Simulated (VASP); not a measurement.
Input of a VASP 6.6.1 run:

INCAR

```
SYSTEM = Gd3PbC
ALGO = Normal ; EDIFF = 1E-6
ENCUT = 520 ; GGA = RP
ISIF = 2 ; ISMEAR = -1
ISPIN = 2 ; LASPH = .TRUE.
LCHARG = .FALSE. ; LMAXMIX = 6
LORBIT = 11 ; LREAL = .FALSE.
LWAVE = .FALSE. ; MAGMOM = 9.1 9.1 9.1 0 0
NBANDS = 48 ; NELM = 150
PREC = Accurate ; SIGMA = 0.1
```

Contents of KPOINTS:

```
k-points
0
G
  5 5 5
  0 0 0
```

The input POSCAR:

```
Gd3PbC
1.0
    5.7887330000      0.0000000000      0.0000000000
    0.0000000000      5.7887330000      0.0000000000
    0.0000000000      0.0000000000      5.7887330000
Gd Pb C
3 1 1
Direct
    0.0000000000      0.5000000000      0.5000000000
    0.5000000000      0.5000000000      0.0000000000
    0.5000000000      0.0000000000      0.5000000000
    0.5000000000      0.5000000000      0.5000000000
    0.0000000000      0.0000000000      0.0000000000
```

Potentials or basis: VASP PAW PBE potentials, release 64 (Gd, Pb_d, C).

The run is started by

```bash
$ cat potpaw_PBE.64/Gd/POTCAR potpaw_PBE.64/Pb_d/POTCAR potpaw_PBE.64/C/POTCAR > POTCAR
$ mpirun -np 1 vasp_std > vasp.out
```

Estimate the site moments.

Gd +6.77; Pb -0.06; C -0.53 μB.

What does it give for the pressure?

1.8 GPa.

Predict the net moment.

20.98 μB per cell.

Caveat: the highest band isn't always empty, so the run may have too few bands; the PAW data sets were made with another functional, which shifts forces and pressure a little. The state reached can hang on the start; a lower one may exist.

Cost: the RPBE single point behind this (5 atoms in its input) took 18 min on one MPI rank of Intel Xeon Platinum 8488C (Sapphire Rapids). The host was shared with other jobs, which can slow a run.

Follow-up:

The output of the VASP run above holds a warning:

```
Your highest band is occupied at some k-points! Unless you are
performing a calculation for an insulator or semiconductor, without
unoccupied bands, you have included TOO FEW BANDS!! Please increase
the parameter NBANDS in file INCAR to ensure that the highest band
is unoccupied at all k-points. It is always recommended to include
a few unoccupied bands to accelerate the convergence of
molecular-dynamics runs (even for insulators or semiconductors),
since the presence of unoccupied bands improves wavefunction
prediction and helps to suppress 'band-crossings'.
```

With 48 bands the highest one wasn't always empty. A run without an empty band can't tell whether further states should be occupied, and if they should, its results are off.

The run was repeated with this line in the INCAR, and nothing else changed:

```
NBANDS = 68
```

The warning no longer appears.

|  | first run | second run |
| --- | --- | --- |
| energy per atom, σ → 0 (eV) | -7.8250 | -7.8282 |
| pressure (GPa) | 1.83 | 1.88 |
| size of the cell's net moment (μB) | 20.98 | 21.04 |

With the change the energy per atom falls by 0.0032 eV and the net moment rises by 0.06 μB. As far as this setting goes, the second run's values are the better ones. The other settings and the input cell are as before, and weren't tested.

Both runs used VASP 6.6.1, the later one in a build with local bug fixes that don't change this comparison. The second took 15 min on one core of an Intel Xeon 6975P-C, on a shared host.
